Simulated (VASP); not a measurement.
# GeB4P (F-43m) in VASP: notebook

The runs below take GeB4P through single point, relaxation of cell and atoms, with PBE.

Everything below comes from runs of VASP 6.6.1. Logs are shortened: lines on timing, memory, paths and dates and some standing lists are left out, and cuts for length are marked.

### Step 1. The cell of the first run

Symmetry: F-43m, No. 216, cubic system. Conventional cell: a = 6.317 Å, b = 6.317 Å, c = 6.317 Å, α = 90.00°, β = 90.00°, γ = 90.00°. Within 3.4 Å of Ge (site symmetry -43m) lie 12 B at 2.58 Å and 4 P at 2.74 Å. Within 2.4 Å of B (site symmetry 3m) lie 3 B at 1.78 Å. P (site symmetry -43m) has 12 B at 2.68 Å and 4 Ge at 2.74 Å within 3.5 Å.

### Step 2. Single point, PBE

Contents of INCAR:

```
SYSTEM = GeB4P
  PREC = Accurate
  ENCUT = 520
  EDIFF = 1E-7
  ISMEAR = 0
  SIGMA = 0.1
  LREAL = .FALSE.
  LASPH = .TRUE.
  NELM = 80
  ALGO = Normal
  ISIF = 2
  LWAVE = .FALSE.
  LCHARG = .FALSE.
  GGA = PE
  NBANDS = 24
```

Contents of KPOINTS:

```
Automatic mesh
0
G
  4 4 4
  0 0 0
```

Contents of POSCAR:

```
GeB4P
1.0
    0.0000000000      3.1584010123      3.1584010123
    3.1584010123      0.0000000000      3.1584010123
    3.1584010123      3.1584010123      0.0000000000
Ge B P
1 4 1
Direct
    0.0000000000      0.0000000000      0.0000000000
    0.9518541744      0.3493819419      0.3493819419
    0.3493819419      0.3493819419      0.3493819419
    0.3493819419      0.9518541744      0.3493819419
    0.3493819419      0.3493819419      0.9518541744
    0.7500000000      0.7500000000      0.7500000000
```

Potentials or basis: VASP PAW PBE potentials, release 64 (Ge_d, B, P).

The run is started by

```bash
cat potpaw_PBE.64/Ge_d/POTCAR potpaw_PBE.64/B/POTCAR potpaw_PBE.64/P/POTCAR > POTCAR
mpirun -np 1 vasp_std > vasp.out
```

OUTCAR:

```text
SYSTEM = GeB4P
   PREC = Accurate
   ENCUT = 520
   EDIFF = 1E-7
   ISMEAR = 0
   LREAL = .FALSE.
   LASPH = .TRUE.
   NELM = 80
   ISIF = 2
   GGA = PE

 ion  position               nearest neighbor table
   1  0.000  0.000  0.000-   6 2.74   6 2.74   6 2.74   6 2.74
   2  0.952  0.349  0.349-   3 1.78   4 1.78   5 1.78
   3  0.349  0.349  0.349-   2 1.78   4 1.78   5 1.78
   4  0.349  0.952  0.349-   2 1.78   3 1.78   5 1.78
   5  0.349  0.349  0.952-   2 1.78   3 1.78   4 1.78
   6  0.750  0.750  0.750-   1 2.74   1 2.74   1 2.74   1 2.74

  LATTYP: Found a face centered cubic cell.
 ALAT       =     6.3168020246

  Lattice vectors:

 A1 = (   0.0000000000,   3.1584010123,   3.1584010123)
 A2 = (   3.1584010123,   0.0000000000,   3.1584010123)
 A3 = (   3.1584010123,   3.1584010123,   0.0000000000)

Analysis of symmetry for initial positions (statically):
=====================================================================
 Subroutine PRICEL returns:
 Original cell was already a primitive cell.

 Routine SETGRP: Setting up the symmetry group for a
 face centered cubic supercell.

 Subroutine GETGRP returns: Found 24 space group operations
 (whereof 24 operations were pure point group operations)
 out of a pool of 48 trial point group operations.

The static configuration has the point symmetry T_d .

Analysis of symmetry for dynamics (positions and initial velocities):
=====================================================================
 Subroutine PRICEL returns:
 Original cell was already a primitive cell.

 Routine SETGRP: Setting up the symmetry group for a
 face centered cubic supercell.

 Subroutine GETGRP returns: Found 24 space group operations
 (whereof 24 operations were pure point group operations)
 out of a pool of 48 trial point group operations.

The dynamic configuration has the point symmetry T_d .

 Subroutine INISYM returns: Found 24 space group operations
 (whereof 24 operations are pure point group operations),
 and found     1 'primitive' translations

----------------------------------------------------------------------------------------

                                     Primitive cell

  volume of cell :      63.0132

  direct lattice vectors                    reciprocal lattice vectors
     0.000000000  3.158401012  3.158401012    -0.158307953  0.158307953  0.158307953
     3.158401012  0.000000000  3.158401012     0.158307953 -0.158307953  0.158307953
     3.158401012  3.158401012  0.000000000     0.158307953  0.158307953 -0.158307953

  length of vectors
     4.466653547  4.466653547  4.466653547     0.274197418  0.274197418  0.274197418

  position of ions in fractional coordinates (direct lattice)
     0.000000000  0.000000000  0.000000000
     0.951854174  0.349381942  0.349381942
     0.349381942  0.349381942  0.349381942
     0.349381942  0.951854174  0.349381942
     0.349381942  0.349381942  0.951854174
     0.750000000  0.750000000  0.750000000

  ion indices of the primitive-cell ions
   primitive index   ion index
                 1           1
                 2           2
                 3           3
                 4           4
                 5           5
                 6           6

----------------------------------------------------------------------------------------

 KPOINTS: Automatic mesh

Automatic generation of k-mesh.
 Grid dimensions read from file:
 generate k-points for:    4    4    4

 Generating k-lattice:

  Cartesian coordinates                     Fractional coordinates (reciprocal lattice)
    -0.039576988  0.039576988  0.039576988     0.250000000  0.000000000  0.000000000
     0.039576988 -0.039576988  0.039576988     0.000000000  0.250000000  0.000000000
     0.039576988  0.039576988 -0.039576988     0.000000000  0.000000000  0.250000000

  Length of vectors
     0.068549355  0.068549355  0.068549355

  Shift w.r.t. Gamma in fractional coordinates (k-lattice)
     0.000000000  0.000000000  0.000000000

 Subroutine IBZKPT returns following result:
 ===========================================

 Found      8 irreducible k-points:

 Following reciprocal coordinates:
            Coordinates               Weight
  0.000000  0.000000  0.000000      1.000000
  0.250000  0.000000  0.000000      8.000000
  0.500000  0.000000  0.000000      4.000000
  0.250000  0.250000  0.000000      6.000000
  0.500000  0.250000  0.000000     24.000000
 -0.250000  0.250000  0.000000     12.000000
  0.500000  0.500000  0.000000      3.000000
 -0.250000  0.500000  0.250000      6.000000
   k-points           NKPTS =      8   k-points in BZ     NKDIM =      8   number of bands    NBANDS=     24
   number of dos      NEDOS =    301   number of ions     NIONS =      6
   total plane-waves  NPLWV =  46656
   dimension x,y,z NGX =    36 NGY =   36 NGZ =   36
   dimension x,y,z NGXF=    72 NGYF=   72 NGZF=   72
   ions per type =               1   4   1
   NGX,Y,Z   is equivalent  to a cutoff of  13.40, 13.40, 13.40 a.u.
   NGXF,Y,Z  is equivalent  to a cutoff of  26.80, 26.80, 26.80 a.u.
 SYSTEM =  GeB4P
   PREC   = accura    normal or accurate (medium, high low for compatibility)
   ISTART =      0    job   : 0-new  1-cont  2-samecut
   ICHARG =      2    charge: 1-file 2-atom 10-const
   ISPIN  =      1    spin polarized calculation?
   LNONCOLLINEAR =      F non collinear calculations
   LSORBIT =      F    spin-orbit coupling
   LASPH  =      T    aspherical Exc in radial PAW
   ENCUT  =  520.0 eV  38.22 Ry    6.18 a.u.   8.31  8.31  8.31*2*pi/ulx,y,z
   NELM   =     80;   NELMIN=  2; NELMDL= -5     # of ELM steps
   EDIFF  = 0.1E-06   stopping-criterion for ELM
   LREAL  =      F    real-space projection
   EDIFFG = 0.1E-05   stopping-criterion for IOM
   NSW    =      0    number of steps for IOM
   IBRION =     -1    ionic relax: 0-MD 1-quasi-New 2-CG
   NFREE  =      0    steps in history (QN), initial steepest desc. (CG)
   ISIF   =      2    stress and relaxation
   ISYM   =      2    0-nonsym 1-usesym 2-fastsym
   POTIM  = 0.5000    time-step for ionic-motion
   TEBEG  =    0.0;   TEEND  =   0.0 temperature during run
   PSTRESS=    0.0 pullay stress
   NELECT =      31.0000    total number of electrons
   NUPDOWN=      -1.0000    fix difference up-down
   EMIN   =  10.00;   EMAX   =-10.00  energy-range for DOS
   EFERMI =   0.00;   METHOD = LEGACY
   ISMEAR =     0;   SIGMA  =   0.10  broadening in eV -4-tet -1-fermi 0-gaus
   EFERMI_NEDOS =   21; number of points for ismear=-14 and -15
   IALGO  =     38    algorithm
   IMIX   =      4    mixing-type and parameters
     AMIX     =   0.40;   BMIX     =  1.00
     AMIX_MAG =   1.60;   BMIX_MAG =  1.00
  volume/ion in A,a.u.               =      10.50        70.87
  Fermi-wavevector in a.u.,A,eV,Ry     =   1.292364  2.442214 22.724509  1.670204
  Thomas-Fermi vector in A             =   2.424076
   LORBIT       =      0    0 simple, 1 ext, 2 COOP (PROOUT), +10 PAW based schemes
   GGA     = PE    functional components
   LHFCALC =     F    Hartree Fock is set to
   AEXX    =    0.0000 exact exchange contribution
   IVDW    =     0    specifies the selected vdW correction
   LEPSILON=     F    determine dielectric tensor
   LRPA    =     F    only Hartree local field effects (RPA)
 non-spin polarized calculation
 Gauss-broadening in eV      SIGMA  =   0.10
  energy-cutoff  :      520.00
  volume of cell :       63.01
 maximum number of plane-waves:      1708
 NGX is ok and might be reduce to    36
   NGX = 17   NGY = 17   NGZ = 17

 number of electron      30.9999995 magnetization

 Free energy of the ion-electron system (eV)
  ---------------------------------------------------
  ext. energy  EPLUGINS =         0.00000000
  ---------------------------------------------------
  free energy    TOTEN  =       -27.20220448 eV

  energy without entropy =      -27.18818106  energy(sigma->0) =      -27.19519277

 E-fermi :   7.7282     XC(G=0): -11.6767

 val. band max:        7.6467031966   @ k =   0.5000   0.5000   0.0000
 cond. band min:       7.7623307113   @ k =  -0.2500   0.2500   0.0000
 fundamental gap:      0.1156275147
 Fermi energy:         7.7281635618

 k-point     1 :       0.0000    0.0000    0.0000
  band No.  band energies     occupation
      1     -17.1978      2.00000
      2     -17.1978      2.00000
      3     -17.1978      2.00000
      4     -17.1877      2.00000
      5     -17.1877      2.00000
      6      -8.1773      2.00000
[... 16 lines left out ...]
     23      14.2258      0.00000
     24      16.6358      0.00000

 k-point     2 :       0.2500    0.0000    0.0000
  band No.  band energies     occupation
      1     -17.1980      2.00000
      2     -17.1967      2.00000
      3     -17.1967      2.00000
      4     -17.1874      2.00000
      5     -17.1874      2.00000
      6      -7.6216      2.00000
[... 16 lines left out ...]
     23      12.6183      0.00000
     24      15.9866      0.00000

 k-point     3 :       0.5000    0.0000    0.0000
  band No.  band energies     occupation
      1     -17.1981      2.00000
      2     -17.1957      2.00000
      3     -17.1957      2.00000
      4     -17.1869      2.00000
      5     -17.1869      2.00000
      6      -6.4399      2.00000
[... 16 lines left out ...]
     23      13.0772      0.00000
     24      16.1112      0.00000

 k-point     4 :       0.2500    0.2500    0.0000
  band No.  band energies     occupation
      1     -17.1996      2.00000
      2     -17.1953      2.00000
      3     -17.1953      2.00000
      4     -17.1883      2.00000
      5     -17.1867      2.00000
      6      -7.4450      2.00000
[... 16 lines left out ...]
     23      12.5305      0.00000
     24      13.9087      0.00000

 k-point     5 :       0.5000    0.2500    0.0000
  band No.  band energies     occupation
      1     -17.1990      2.00000
      2     -17.1950      2.00000
      3     -17.1942      2.00000
      4     -17.1881      2.00000
      5     -17.1864      2.00000
      6      -6.3655      2.00000
[... 16 lines left out ...]
     23      13.2803      0.00000
     24      14.4475      0.00000

 k-point     6 :      -0.2500    0.2500    0.0000
  band No.  band energies     occupation
      1     -17.1972      2.00000
      2     -17.1965      2.00000
      3     -17.1953      2.00000
      4     -17.1874      2.00000
      5     -17.1872      2.00000
      6      -6.7676      2.00000
[... 16 lines left out ...]
     23      12.7976      0.00000
     24      14.4357      0.00000

 k-point     7 :       0.5000    0.5000    0.0000
  band No.  band energies     occupation
      1     -17.2013      2.00000
      2     -17.1928      2.00000
      3     -17.1928      2.00000
      4     -17.1891      2.00000
      5     -17.1856      2.00000
      6      -6.0928      2.00000
[... 16 lines left out ...]
     23      12.0122      0.00000
     24      13.5280      0.00000

 k-point     8 :      -0.2500    0.5000    0.2500
  band No.  band energies     occupation
      1     -17.1974      2.00000
      2     -17.1969      2.00000
      3     -17.1928      2.00000
      4     -17.1882      2.00000
      5     -17.1865      2.00000
      6      -5.8687      2.00000
[... 16 lines left out ...]
     23      13.5785      0.00000
     24      13.6439      0.00000

------------------------ aborting loop because EDIFF is reached ----------------------------------------

  FORCE on cell =-STRESS in cart. coord.  units (eV):
  Direction    XX          YY          ZZ          XY          YZ          ZX
  --------------------------------------------------------------------------------------
  -------------------------------------------------------------------------------------
  Total       -0.1103312     -0.1103312     -0.1103312      0.0000000     -0.0000000      0.0000000
  in kB       -2.8052869     -2.8052869     -2.8052869      0.0000000     -0.0000000      0.0000000
  external PRESSURE =      -2.8052869 kB  Pullay stress =       0.0000000 kB

 VOLUME and BASIS-vectors are now :
 -----------------------------------------------------------------------------
  energy-cutoff  :      520.00
  volume of cell :       63.01
      direct lattice vectors                 reciprocal lattice vectors
     0.000000000  3.158401012  3.158401012    -0.158307953  0.158307953  0.158307953
     3.158401012  0.000000000  3.158401012     0.158307953 -0.158307953  0.158307953
     3.158401012  3.158401012  0.000000000     0.158307953  0.158307953 -0.158307953

 POSITION                                       TOTAL-FORCE (eV/Angst)
 -----------------------------------------------------------------------------------
      0.00000      0.00000      0.00000         0.000000      0.000000     -0.000000
      2.20698      4.10983      4.10983        -0.000407      0.000407      0.000407
      2.20698      2.20698      2.20698        -0.000407     -0.000407     -0.000407
      4.10983      2.20698      4.10983         0.000407     -0.000407      0.000407
      4.10983      4.10983      2.20698         0.000407      0.000407     -0.000407
      4.73760      4.73760      4.73760         0.000000      0.000000     -0.000000
 -----------------------------------------------------------------------------------
    total drift:                               -0.000000     -0.000000     -0.000000

  FREE ENERGIE OF THE ION-ELECTRON SYSTEM (eV)
  ---------------------------------------------------
  free  energy   TOTEN  =       -27.2022044799 eV

  energy  without entropy=      -27.1881810649  energy(sigma->0) =      -27.19519277
```

Wall time 27 s (1 thread of AMD EPYC 7R43 (Zen 3), shared host); peak memory 0.17 GiB.

Results:

```
Free energy : -27.2022 eV
Pressure    : -0.3 GPa
```

Levels at points of the mesh, in eV from the Fermi level:
```tsv
k point	band 14	band 15	band 16	band 17	band 18	band 19
(0.00, 0.00, 0.00)	-3.64	-3.04	-1.85	-1.85	-1.17	-1.17
(0.50, 0.00, 0.00)	-1.09	-0.32	0.49	0.49	1.80	1.80
(0.50, 0.50, 0.00)	-0.19	-0.19	-0.08	1.22	2.00	2.19
```

Caveat: the k points lie up to 0.43 Å⁻¹ apart.

### Step 3. Relaxation of cell and atoms, PBE

This run uses another cell than the first one, of 12.60 Å³/atom, 1.199 times its volume.

Contents of INCAR:

```
PREC = Accurate
ENCUT = 600
EDIFF = 1E-6
ISMEAR = 0
SIGMA = 0.1
LREAL = False
LASPH = True
NELM = 80
ALGO = Normal
ISIF = 3
LWAVE = False
LCHARG = False
GGA = PE
IBRION = 2
NSW = 90
EDIFFG = -0.04
```

Contents of KPOINTS:

```
regular mesh
0
Gamma
  4 4 4
```

Contents of POSCAR:

```
GeB4P
1.0
    0.0000000000      3.3556299400      3.3556299400
    3.3556299400      0.0000000000      3.3556299400
    3.3556299400      3.3556299400      0.0000000000
Ge B P
1 4 1
Direct
    0.0000000000      0.0000000000      0.0000000000
    0.8746958400      0.3751013900      0.3751013900
    0.3751013900      0.3751013900      0.3751013900
    0.3751013900      0.8746958400      0.3751013900
    0.3751013900      0.3751013900      0.8746958400
    0.7500000000      0.7500000000      0.7500000000
```

Potentials or basis: VASP PAW PBE potentials, release 64 (Ge_d, B, P).

The run is started by

```bash
cat potpaw_PBE.64/Ge_d/POTCAR potpaw_PBE.64/B/POTCAR potpaw_PBE.64/P/POTCAR > POTCAR
mpirun -np 1 vasp_std > vasp.out
```

It took 7.6 min on 1 thread of AMD EPYC 7R43 (Zen 3), shared host; peak memory 0.22 GiB.

The run converged. Its results:

| Property | Result |
| --- | --- |
| Free energy | -27.1725 eV |
| Relaxed volume | 10.49 Å³/atom |
| Relaxed cell | a = 4.464 Å, b = 4.464 Å, c = 4.464 Å, α = 60.00°, β = 60.00°, γ = 60.00° |
| Space group after relaxing (to 0.05 Å) | F-43m (No. 216) |
| Energy gained by relaxing | 291.8 meV/atom |
| Ionic steps | 27 |
| Pressure after relaxing | -0.1 GPa |
| Largest force after relaxing | 0.009 eV/Å |

Forces on the atoms (eV/Å):
```
Ge   0.000  0.000  0.000
B   -0.005  0.005  0.005
B   -0.005 -0.005 -0.005
B    0.005 -0.005  0.005
B    0.005  0.005 -0.005
P    0.000  0.000  0.000
```

The path:
| step | energy change (eV) | largest force (eV/Å) | pressure (GPa) | volume (Å³) |
| --- | --- | --- | --- | --- |
| 1 | 0.0000 | 0.0403 | -21.40 | 75.57 |
| 2 | -1.5360 | 0.0587 | -2.90 | 58.62 |
| 3 | -1.5472 | 0.0821 | -0.14 | 57.43 |
| 4 | -1.5466 | 0.0878 | 0.73 | 57.10 |
| 5 | -1.5487 | 0.0930 | -0.33 | 57.46 |
| 6 | -1.5489 | 0.0949 | -0.52 | 57.57 |
| 7 | -1.5511 | 0.1080 | -0.51 | 57.56 |
| 8 | -1.5592 | 0.1379 | -0.41 | 57.54 |
| 9 | -1.5790 | 0.1570 | 0.18 | 57.48 |
| 10 | -1.6103 | 0.0863 | 2.52 | 57.38 |
| 11 | -1.5736 | 0.6820 | 12.00 | 57.18 |
| 12 | -1.6137 | 0.0547 | 3.08 | 57.36 |
| 13 | -1.6167 | 0.0834 | 3.83 | 57.34 |
| 14 | -1.6414 | 0.0656 | 6.49 | 57.26 |
| 15 | -1.6320 | 0.2143 | 4.54 | 57.30 |
| 16 | -1.6421 | 0.0483 | 5.87 | 57.27 |
| 17 | -1.6645 | 0.1254 | 4.10 | 57.99 |
| 18 | -1.6874 | 0.2987 | -0.05 | 59.83 |
| 19 | -1.6935 | 0.2630 | -0.06 | 59.98 |
| 20 | -1.7092 | 0.2224 | 0.28 | 60.44 |
| 21 | -1.7399 | 0.1133 | 1.26 | 61.37 |
| 22 | -1.6275 | 1.4544 | 4.98 | 63.25 |
| 23 | -1.7439 | 0.0035 | 1.62 | 61.59 |
| 24 | -1.7446 | 0.0869 | 1.87 | 61.74 |
| 25 | -1.7495 | 0.1044 | 0.71 | 62.72 |
| 26 | -1.7496 | 0.1094 | 0.50 | 62.87 |
| 27 | -1.7506 | 0.0086 | -0.07 | 62.91 |

Final structure:
```
Ge B P
1.0
     0.00000    3.15670    3.15670
     3.15670    0.00000    3.15670
     3.15670    3.15670    0.00000
Ge B P
1 4 1
Cartesian
  0.0000 0.0000 0.0000
  2.2058 4.1075 4.1075
  2.2058 2.2058 2.2058
  4.1075 2.2058 4.1075
  4.1075 4.1075 2.2058
  4.7350 4.7350 4.7350
```

Levels at points of the mesh, in eV from the Fermi level:
```
           k point  band 14  band 15  band 16  band 17  band 18  band 19
(0.00, 0.00, 0.00)    -3.66    -3.06    -1.87    -1.87    -1.18    -1.18
(0.50, 0.00, 0.00)    -1.10    -0.34     0.48     0.48     1.79     1.79
(0.50, 0.50, 0.00)    -0.20    -0.20    -0.10     1.21     2.18     2.18
```

Caveat: the k points lie up to 0.43 Å⁻¹ apart in the final cell; the volume moved by over 15 % at a fixed basis, so the end points are rough; the bands computed are all filled at some k points, so no gap is given.

A second look at the settings:

The output of one of the VASP runs behind these results (GeB4P, PBE, 4×4×4 mesh) holds a warning:

```
Your highest band is occupied at some k-points! Unless you are
performing a calculation for an insulator or semiconductor, without
unoccupied bands, you have included TOO FEW BANDS!! Please increase
the parameter NBANDS in file INCAR to ensure that the highest band
is unoccupied at all k-points. It is always recommended to include
a few unoccupied bands to accelerate the convergence of
molecular-dynamics runs (even for insulators or semiconductors),
since the presence of unoccupied bands improves wavefunction
prediction and helps to suppress 'band-crossings'.
```

With 19 bands the highest one wasn't always empty. A run without an empty band can't tell whether further states should be occupied, and if they should, its results are off.

The run was repeated with this line in the INCAR, and nothing else changed:

```
NBANDS = 27
```

The warning no longer appears.

|  | first run | second run |
| --- | --- | --- |
| energy per atom, σ → 0 (eV) | -4.5275 | -4.5337 |
| relaxed volume per atom (Å³) | 10.49 | 10.44 |
| relaxed length of the first cell vector (Å) | 4.464 | 4.458 |

With the change the energy per atom falls by 0.0062 eV. As far as this setting goes, the second run's values are the better ones. But the second run ends far from its input cell, whose plane waves it kept, so it should be relaxed again from there. The other settings and the input cell are as before, and weren't tested.

Both runs used VASP 6.6.1, the later one in a build with local bug fixes that don't change this comparison. The second took 239 s on one core of an Intel Xeon 6975P-C, on a shared host.
